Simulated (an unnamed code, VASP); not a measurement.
# Cross-check of Al between VASP and the unnamed code

Aim: how closely do two programs agree when they are given the same cell, functional and k mesh? The cell is taken from a series of runs on this material, whose earlier steps may have relaxed, scaled, displaced or heated it; both programs get it as it stands.

Main program and level: unnamed code; plane waves, with VASP 6.6.1 beside it; PBEsol.

## (1) The structure

The cell holds 3 atoms: 3 Al. Its edges and angles: a = 2.721 Å, b = 2.721 Å, c = 31.880 Å, α = 90.0°, β = 90.0°, γ = 90.0°. It derives from Al. Vacuum lies along c.

## (2) VASP: zone-centre phonons, PBEsol

Second derivatives magnify differences that forces hide, and they need a tight electronic threshold.

Lines of VASP's logs that name or quote its potential files are left out.

INCAR reads:

```
SYSTEM = Al
PREC = Accurate
ENCUT = 500
EDIFF = 1E-08
NELM = 120
ISMEAR = 1
SIGMA = 0.2
LREAL = .FALSE.
ALGO = Normal
GGA = PS
NBANDS = 10
LORBIT = 11
LWAVE = .FALSE.
LCHARG = .FALSE.
ISIF = 2
LDIPOL = .TRUE.
IDIPOL = 3
DIPOL = 0.5 0.5 0.267
LVHAR = .TRUE.
IBRION = 8
LASPH = .TRUE.
GGA_COMPAT = .FALSE.
NELMDL = -8
KPAR = 2
```

POSCAR reads:

```
Al
1.0
    1.9238061815      1.9238061815      0.0000000000
   -1.9238061815      1.9238061815      0.0000000000
    0.0000000000      0.0000000000     31.8800272000
Al
3
Direct
    0.0000000000      0.0000000000      0.1992423379
    0.5000000000      0.5000000000      0.2672519678
    0.0000000000      0.0000000000      0.3352615976
```

KPOINTS reads:

```
Automatic mesh
0
Gamma
16 16 1
0 0 0
```

Potentials, in the order of the species: Al (PBE family, release 64).

Started as:

```sh
mpirun -np 2 vasp_std
```

Numbers of over 12 decimals in the logs are rounded to 6 here.

What it wrote:

```text
[banner, memory and clock lines left out]
running    2 mpi-ranks, on    1 nodes
 distrk:  each k-point on    1 cores,    2 groups
 distr:  one band on    1 cores,    1 groups

 POSCAR found type information on POSCAR Al
 POSCAR found :  1 types and       3 ions
|                                                                             |
|               ----> ADVICE to this user running VASP <----                  |
|                                                                             |
|     You enforced a specific xc type in the INCAR file but a different       |
|     [... a line on the potential file left out ...]
|     I HOPE YOU KNOW WHAT YOU ARE DOING!                                     |
|                                                                             |

 LDA part: xc-table for (Slater+PW92), standard interpolation
 POSCAR, INCAR and KPOINTS ok, starting setup
 FFT: planning ... GRIDC
 FFT: planning ... GRID_SOFT
 FFT: planning ... GRID
 WAVECAR not read
 entering main loop
       N       E                     dE             d eps       ncg     rms          rms(c)
DAV:   1     0.296548185157E+02    0.29655E+02   -0.26922E+03   900   0.540E+02
DAV:   2    -0.108980304723E+02   -0.40553E+02   -0.36406E+02  1458   0.892E+01
DAV:   3    -0.117398225202E+02   -0.84179E+00   -0.82818E+00  1176   0.158E+01
DAV:   4    -0.117633108743E+02   -0.23488E-01   -0.23471E-01  1356   0.329E+00
DAV:   5    -0.117642822614E+02   -0.97139E-03   -0.97136E-03  1326   0.572E-01
DAV:   6    -0.117643451689E+02   -0.62908E-04   -0.62907E-04  1422   0.127E-01
DAV:   7    -0.117643487194E+02   -0.35505E-05   -0.35500E-05  1426   0.245E-02
DAV:   8    -0.117643490328E+02   -0.31340E-06   -0.31364E-06  1468   0.552E-03    0.264E+00
DAV:   9    -0.113189538654E+02    0.44540E+00   -0.15631E+00   962   0.425E+00    0.143E+00
DAV:  10    -0.112575046702E+02    0.61449E-01   -0.11257E-01  1070   0.150E+00    0.589E-01
DAV:  11    -0.112393661476E+02    0.18139E-01   -0.25187E-02  1184   0.683E-01    0.208E-01
DAV:  12    -0.112370449078E+02    0.23212E-02   -0.34419E-03  1116   0.295E-01    0.966E-02
DAV:  13    -0.112369789467E+02    0.65961E-04   -0.12569E-03  1046   0.157E-01    0.360E-02
DAV:  14    -0.112372637287E+02   -0.28478E-03   -0.61163E-04  1064   0.899E-02    0.288E-02
[...]
DAV:  21    -0.112392048141E+02   -0.91420E-05   -0.44146E-07  1044   0.190E-03    0.232E-04
DAV:  22    -0.112392102457E+02   -0.54316E-05   -0.18154E-07   940   0.104E-03    0.480E-04
DAV:  23    -0.112392127563E+02   -0.25106E-05   -0.51025E-08  1026   0.701E-04    0.177E-04
DAV:  24    -0.112392131294E+02   -0.37313E-06   -0.21453E-09   840   0.199E-04    0.138E-04
DAV:  25    -0.112392133496E+02   -0.22019E-06   -0.17557E-09   766   0.127E-04    0.313E-05
DAV:  26    -0.112392133717E+02   -0.22050E-07   -0.60244E-11   880   0.422E-05    0.124E-05
DAV:  27    -0.112392133845E+02   -0.12848E-07   -0.57434E-11   764   0.288E-05    0.358E-06
DAV:  28    -0.112392133853E+02   -0.81172E-09    0.12168E-11   728   0.119E-05
   1 F= -.11239213E+02 E0= -.11238866E+02  d E =-.104361E-02
 Linear response reoptimize wavefunctions to high precision
DAV:   1    -0.112392133858E+02   -0.48311E-09    0.17294E-11   788   0.849E-06
DAV:   2    -0.112392133858E+02   -0.12506E-10    0.18087E-11   778   0.421E-06
 Linear response DOF=           4
 Linear response progress:
  Degree of freedom:   1/  4
       N       E                     dE             d eps       ncg     rms          rms(c)
RMM:   1    -0.363632937575E-02   -0.36363E-02   -0.30012E-03  2777   0.310E-01
RMM:   2    -0.352453784921E-02    0.11179E-03   -0.13050E-04  2299   0.802E-02    0.362E-02
RMM:   3    -0.349193487368E-02    0.32603E-04   -0.11098E-05  2356   0.230E-02    0.220E-02
RMM:   4    -0.349091868992E-02    0.10162E-05   -0.68406E-06  2416   0.156E-02    0.154E-03
RMM:   5    -0.349294674969E-02   -0.20281E-05   -0.32672E-07  2597   0.392E-03    0.845E-04
RMM:   6    -0.349363393687E-02   -0.68719E-06   -0.27252E-08  2657   0.101E-03    0.401E-04
RMM:   7    -0.349377462407E-02   -0.14069E-06   -0.89937E-09  2722   0.387E-04    0.184E-04
RMM:   8    -0.349380140844E-02   -0.26784E-07   -0.31060E-09  2627   0.162E-04    0.722E-05
RMM:   9    -0.349377068718E-02    0.30721E-07   -0.30032E-09  2663   0.888E-05    0.140E-05
RMM:  10    -0.349375854339E-02    0.12144E-07   -0.27170E-09  2790   0.482E-05    0.647E-06
RMM:  11    -0.349374671686E-02    0.11827E-07   -0.23472E-09  2590   0.373E-05    0.510E-07
RMM:  12    -0.349374555215E-02    0.11647E-08   -0.29068E-09  2589   0.313E-05    0.319E-07
 first order change of Fermi-energy   0.19479E-03
 force on displaced ion       1 direction 1 :  -0.604   0.000   0.001
 Linear response progress:
  Degree of freedom:   2/  4
       N       E                     dE             d eps       ncg     rms          rms(c)
RMM:   1    -0.240128041421E-01   -0.24013E-01    0.21360E-01  2355   0.116E+00
RMM:   2    -0.229073989193E-01    0.11054E-02   -0.34785E-03  1566   0.363E-01    0.178E-01
RMM:   3    -0.340150182726E-01   -0.11108E-01   -0.34308E-03  1901   0.190E-01    0.297E-01
RMM:   4    -0.170703845565E-01    0.16945E-01   -0.12719E-03  1867   0.118E-01    0.211E-02
RMM:   5    -0.170783589945E-01   -0.79744E-05   -0.31940E-05  1648   0.278E-02    0.177E-02
RMM:   6    -0.171039342463E-01   -0.25575E-04   -0.65736E-06  1605   0.125E-02    0.688E-03
RMM:   7    -0.171312967213E-01   -0.27362E-04   -0.31153E-06  1673   0.760E-03    0.271E-03
RMM:   8    -0.171668726516E-01   -0.35576E-04   -0.20233E-06  1692   0.508E-03    0.108E-03
RMM:   9    -0.171778483176E-01   -0.10976E-04   -0.26436E-07  1699   0.180E-03    0.741E-04
RMM:  10    -0.171879619274E-01   -0.10114E-04   -0.26080E-07  1627   0.141E-03    0.346E-04
RMM:  11    -0.171945744612E-01   -0.66125E-05   -0.33571E-07  1681   0.134E-03    0.213E-04
RMM:  12    -0.171964760560E-01   -0.19016E-05   -0.15581E-07  1731   0.854E-04    0.102E-04
RMM:  13    -0.171965458821E-01   -0.69826E-07   -0.76185E-08  1715   0.544E-04    0.778E-05
RMM:  14    -0.171960728635E-01    0.47302E-06   -0.37247E-08  1720   0.345E-04    0.477E-05
RMM:  15    -0.171957109886E-01    0.36187E-06   -0.15877E-08  1721   0.186E-04    0.284E-05
RMM:  16    -0.171953824881E-01    0.32850E-06   -0.12314E-08  1739   0.115E-04    0.229E-05
RMM:  17    -0.171952706512E-01    0.11184E-06   -0.97661E-09  1709   0.653E-05    0.499E-06
RMM:  18    -0.171952259047E-01    0.44747E-07   -0.10376E-08  1701   0.571E-05    0.848E-06
RMM:  19    -0.171952354590E-01   -0.95544E-08   -0.10613E-08  1635   0.481E-05    0.190E-06
 first order change of Fermi-energy  -0.41783E+00
 force on displaced ion       1 direction 3 :  -0.000  -0.000  -2.528
 Linear response progress:
  Degree of freedom:   3/  4
       N       E                     dE             d eps       ncg     rms          rms(c)
RMM:   1    -0.398655082678E-02   -0.39866E-02   -0.30136E-03  2795   0.323E-01
RMM:   2    -0.380622237402E-02    0.18033E-03   -0.80374E-05  2324   0.585E-02    0.331E-02
RMM:   3    -0.381168811934E-02   -0.54657E-05   -0.67761E-06  2331   0.162E-02    0.205E-02
RMM:   4    -0.385314804871E-02   -0.41460E-04   -0.39071E-06  2410   0.127E-02    0.128E-03
RMM:   5    -0.385371107339E-02   -0.56302E-06   -0.17821E-07  2558   0.281E-03    0.618E-04
RMM:   6    -0.385287045552E-02    0.84062E-06   -0.24192E-08  2506   0.855E-04    0.173E-04
RMM:   7    -0.385271875168E-02    0.15170E-06   -0.58432E-09  2598   0.306E-04    0.872E-05
RMM:   8    -0.385287887526E-02   -0.16012E-06   -0.43313E-09  2527   0.124E-04    0.235E-05
RMM:   9    -0.385287658702E-02    0.22882E-08   -0.40872E-09  2670   0.555E-05    0.892E-06
 first order change of Fermi-energy  -0.12675E-03
 force on displaced ion       2 direction 1 :  -1.572   0.000   0.000
 Linear response progress:
  Degree of freedom:   4/  4
       N       E                     dE             d eps       ncg     rms          rms(c)
RMM:   1    -0.235042416151E-01   -0.23504E-01    0.69937E-02  2052   0.870E-01
RMM:   2    -0.226646473994E-01    0.83959E-03   -0.18777E-03  1572   0.245E-01    0.164E-01
RMM:   3    -0.313463508197E-01   -0.86817E-02   -0.20820E-03  1888   0.149E-01    0.266E-01
RMM:   4    -0.177482565126E-01    0.13598E-01   -0.11354E-03  1838   0.100E-01    0.212E-02
RMM:   5    -0.177905765628E-01   -0.42320E-04   -0.12968E-04  1575   0.394E-02    0.106E-02
RMM:   6    -0.177989163209E-01   -0.83398E-05   -0.68333E-06  1597   0.144E-02    0.450E-03
RMM:   7    -0.178167987634E-01   -0.17882E-04   -0.14612E-06  1643   0.559E-03    0.200E-03
RMM:   8    -0.178327386829E-01   -0.15940E-04   -0.90123E-07  1661   0.331E-03    0.869E-04
RMM:   9    -0.178438803099E-01   -0.11142E-04   -0.43833E-07  1675   0.209E-03    0.474E-04
RMM:  10    -0.178472273875E-01   -0.33471E-05   -0.40958E-07  1660   0.163E-03    0.199E-04
RMM:  11    -0.178486932575E-01   -0.14659E-05   -0.14174E-07  1741   0.833E-04    0.187E-04
RMM:  12    -0.178489261054E-01   -0.23285E-06   -0.18442E-07  1646   0.836E-04    0.706E-05
RMM:  13    -0.178486436066E-01    0.28250E-06   -0.48803E-08  1765   0.362E-04    0.502E-05
RMM:  14    -0.178478200311E-01    0.82358E-06   -0.59386E-08  1701   0.386E-04    0.515E-05
RMM:  15    -0.178475460511E-01    0.27398E-06   -0.33741E-08  1744   0.141E-04    0.225E-05
RMM:  16    -0.178471051839E-01    0.44087E-06   -0.34390E-08  1685   0.134E-04    0.110E-05
RMM:  17    -0.178470264645E-01    0.78719E-07   -0.32966E-08  1711   0.907E-05    0.973E-06
RMM:  18    -0.178469479254E-01    0.78539E-07   -0.31628E-08  1682   0.830E-05    0.309E-06
RMM:  19    -0.178469480207E-01   -0.95340E-10   -0.31578E-08  1669   0.710E-05    0.133E-06
 first order change of Fermi-energy   0.32922E-01
 force on displaced ion       2 direction 3 :   0.000   0.000  -5.070
 Linear response finished
```

OUTCAR, selected parts (step 2):

```text
ion  position               nearest neighbor table
   1  0.000  0.000  0.199-   2 2.90   2 2.90   2 2.90   2 2.90
   2  0.500  0.500  0.267-   3 2.90   3 2.90   3 2.90   3 2.90   1 2.90   1 2.90   1 2.90   1 2.90

  LATTYP: Found a simple tetragonal cell.
 ALAT       =     2.7206727933
 C/A-ratio  =    11.7176998568

 Subroutine GETGRP returns: Found 16 space group operations
 (whereof  8 operations were pure point group operations)

The static configuration has the point symmetry C_4v.
 The point group associated with its full space group is D_4h.

 Found     45 irreducible k-points:

   k-points           NKPTS =     45   k-points in BZ     NKDIM =     45   number of bands    NBANDS=     10

   dimension x,y,z NGX =    20 NGY =   20 NGZ =  240
   dimension x,y,z NGXF=    40 NGYF=   40 NGZF=  480

   ENCUT  =  500.0 eV  36.75 Ry    6.06 a.u.   4.96  4.96 58.12*2*pi/ulx,y,z

   NELECT =       9.0000    total number of electrons

 k-points in reciprocal lattice and weights: Automatic mesh
   0.00000000  0.00000000  0.00000000       0.004
   0.06250000  0.00000000  0.00000000       0.016
   0.12500000  0.00000000  0.00000000       0.016
   0.18750000  0.00000000  0.00000000       0.016
   0.25000000  0.00000000  0.00000000       0.016
   0.31250000  0.00000000  0.00000000       0.016
   0.37500000  0.00000000  0.00000000       0.016
   0.43750000  0.00000000  0.00000000       0.016
   0.50000000  0.00000000  0.00000000       0.008
[...]
0.50000000  0.43750000  0.00000000       0.016
   0.50000000  0.50000000  0.00000000       0.004

 dipolmoment           0.000000      0.000000      0.000000 electrons x Angstroem

 average (electrostatic) potential at core
       1 -81.8706       2 -81.9350       3 -81.8706

  Total        0.0307086      0.0307086      0.0132530      0.0000000      0.0000000      0.0000000
  in kB        0.2084971      0.2084971      0.0899814      0.0000000      0.0000000      0.0000000
  external PRESSURE =       0.1689918 kB  Pullay stress =       0.0000000 kB

  energy-cutoff  :      500.00
  volume of cell :      235.98
      direct lattice vectors                 reciprocal lattice vectors
     1.923806182  1.923806182  0.000000000     0.259901442  0.259901442  0.000000000
    -1.923806182  1.923806182  0.000000000    -0.259901442  0.259901442  0.000000000
     0.000000000  0.000000000 31.880027200     0.000000000  0.000000000  0.031367602

 POSITION                                       TOTAL-FORCE (eV/Angst)
 -----------------------------------------------------------------------------------
      0.00000      0.00000      6.35185         0.000000      0.000000     -0.003536
      0.00000      1.92381      8.52000        -0.000000      0.000000      0.000000
      0.00000      0.00000     10.68815        -0.000000     -0.000000      0.003536
 -----------------------------------------------------------------------------------
    total drift:                                0.000000      0.000000     -0.000001

 Eigenvectors and eigenvalues of the dynamical matrix
 ----------------------------------------------------

   1 f  =    8.283003 THz    52.043645 2PiTHz  276.291254 cm-1    34.255734 meV
             X         Y         Z           dx          dy          dz
      0.000000  0.000000  6.351851    -0.000000   -0.000000   -0.406588
      0.000000  1.923806  8.520000     0.000000    0.000000    0.818151
      0.000000  0.000000 10.688149    -0.000000   -0.000000   -0.406588

   2 f  =    4.807406 THz    30.205825 2PiTHz  160.357816 cm-1    19.881826 meV
             X         Y         Z           dx          dy          dz
      0.000000  0.000000  6.351851    -0.000000   -0.000000   -0.707107
      0.000000  1.923806  8.520000     0.000000    0.000000   -0.000000
      0.000000  0.000000 10.688149    -0.000000   -0.000000    0.707107

   3 f  =    4.621840 THz    29.039878 2PiTHz  154.167990 cm-1    19.114386 meV
             X         Y         Z           dx          dy          dz
      0.000000  0.000000  6.351851    -0.184301    0.364263   -0.000000
      0.000000  1.923806  8.520000     0.368622   -0.728567   -0.000000
      0.000000  0.000000 10.688149    -0.184301    0.364263    0.000000

   4 f  =    4.621840 THz    29.039878 2PiTHz  154.167990 cm-1    19.114386 meV
             X         Y         Z           dx          dy          dz
      0.000000  0.000000  6.351851    -0.364263   -0.184301    0.000000
      0.000000  1.923806  8.520000     0.728567    0.368622    0.000000
      0.000000  0.000000 10.688149    -0.364263   -0.184301   -0.000000

   5 f  =    1.952917 THz    12.270537 2PiTHz   65.142286 cm-1     8.076610 meV
             X         Y         Z           dx          dy          dz
      0.000000  0.000000  6.351851     0.206365    0.676324    0.000000
      0.000000  1.923806  8.520000    -0.000000   -0.000000    0.000000
      0.000000  0.000000 10.688149    -0.206365   -0.676324    0.000000

   6 f  =    1.952917 THz    12.270537 2PiTHz   65.142286 cm-1     8.076610 meV
             X         Y         Z           dx          dy          dz
      0.000000  0.000000  6.351851     0.676324   -0.206365   -0.000000
      0.000000  1.923806  8.520000     0.000000    0.000000   -0.000000
      0.000000  0.000000 10.688149    -0.676324    0.206365   -0.000000

   7 f/i=    0.000121 THz     0.000762 2PiTHz    0.004046 cm-1     0.000502 meV
             X         Y         Z           dx          dy          dz
      0.000000  0.000000  6.351851     0.070012   -0.573100    0.000000
      0.000000  1.923806  8.520000     0.070008   -0.573068    0.000000
      0.000000  0.000000 10.688149     0.070012   -0.573100    0.000000

   8 f/i=    0.000121 THz     0.000762 2PiTHz    0.004046 cm-1     0.000502 meV
             X         Y         Z           dx          dy          dz
      0.000000  0.000000  6.351851     0.573100    0.070012    0.000000
      0.000000  1.923806  8.520000     0.573068    0.070008    0.000000
      0.000000  0.000000 10.688149     0.573100    0.070012    0.000000

   9 f/i=    0.023790 THz     0.149474 2PiTHz    0.793536 cm-1     0.098386 meV
             X         Y         Z           dx          dy          dz
      0.000000  0.000000  6.351851     0.000000   -0.000000   -0.578520
      0.000000  1.923806  8.520000     0.000000   -0.000000   -0.575003
      0.000000  0.000000 10.688149     0.000000   -0.000000   -0.578520

 ELASTIC MODULI CONTR FROM IONIC RELAXATION (kBar)
 Direction    XX          YY          ZZ          XY          YZ          ZX
 --------------------------------------------------------------------------------
 XX         -22.9873    -22.9873    -61.2424      0.0000     -0.0000     -0.0000
 YY         -22.9873    -22.9873    -61.2424      0.0000     -0.0000     -0.0000
 ZZ         -61.2424    -61.2424   -163.1610      0.0000     -0.0000     -0.0000
 XY           0.0000      0.0000      0.0000      0.0000      0.0000      0.0000
 YZ          -0.0000     -0.0000     -0.0000      0.0000     -8.7347      0.0000
 ZX          -0.0000     -0.0000     -0.0000      0.0000     -0.0000    -25.9165
 --------------------------------------------------------------------------------

 vacuum level on the upper side and lower side of the slab         2.589         2.589
```

This run has no spin polarisation. Its electron count is odd, so without a moment it is a metal by construction. Energies printed during the response cycles are not total energies of the cell. The PAW data sets were made with PBE, which is usual practice but a small mismatch for other functionals.

## Rerun: the dipole correction in a response run

The input of VASP's phonon run in step 2 combines linear response (IBRION = 8) with the dipole correction (LDIPOL). VASP doesn't warn of that, but in this version the combination can spoil the modes that move atoms along the normal.

The rerun leaves the dipole correction out. Changes to INCAR:

```diff
-LDIPOL = .TRUE.
-IDIPOL = 3
-DIPOL = 0.5 0.5 0.267
-LVHAR = .TRUE.
```

Before and after:

| run | LDIPOL |
| --- | --- |
| first run | on |
| rerun | off |
| finite displacements | on |

The modes in cm⁻¹, with imaginary ones negative and each column sorted, so that a row need not be the same vibration throughout:

| no. | first run | rerun | finite displacements |
| --- | --- | --- | --- |
| 1 | -0.8 | 0.0 | 0.0 |
| 2 | 0.0 | 0.0 | 0.0 |
| 3 | 0.0 | 0.0 | 0.0 |
| 4 | 65.1 | 65.1 | 62.4 |
| 5 | 65.1 | 65.1 | 62.4 |
| 6 | 154.2 | 154.2 | 154.2 |
| 7 | 154.2 | 154.2 | 154.2 |
| 8 | 160.4 | 160.4 | 160.4 |
| 9 | 276.3 | 276.3 | 276.3 |

Finite displacements (IBRION = 6) are an independent check, and do work with the dipole correction. Row by row, the rerun and that check differ by at most 2.8 cm⁻¹. Differences are taken before rounding. The first run was on 2 MPI ranks of AMD EPYC 9R45 (Zen 5), shared host. The new runs used another build of VASP 6.6.1, on 2 MPI ranks of AMD EPYC (Zen 4) in a virtual machine, shared host.

Row by row, the first run and the rerun differ by at most 0.8 cm⁻¹. The other numbers above are still those of the first settings.

(Part 1 of 2 ends here.)

[Lines on the potential files, build, host, timing and source positions are cut from VASP's logs without a mark.]

[Logs are printed without paths, hosts, clocks, repeated set-up lines and the standing remarks that a program may print on its own settings, such as how far it seeks lower states.]

[Hosts, paths, dates, database ids (printed as entryN), source tags and the programs' standing remarks are cut or masked in the printed files.]

[VASP runs that did not converge can be left out without a line of their own.]
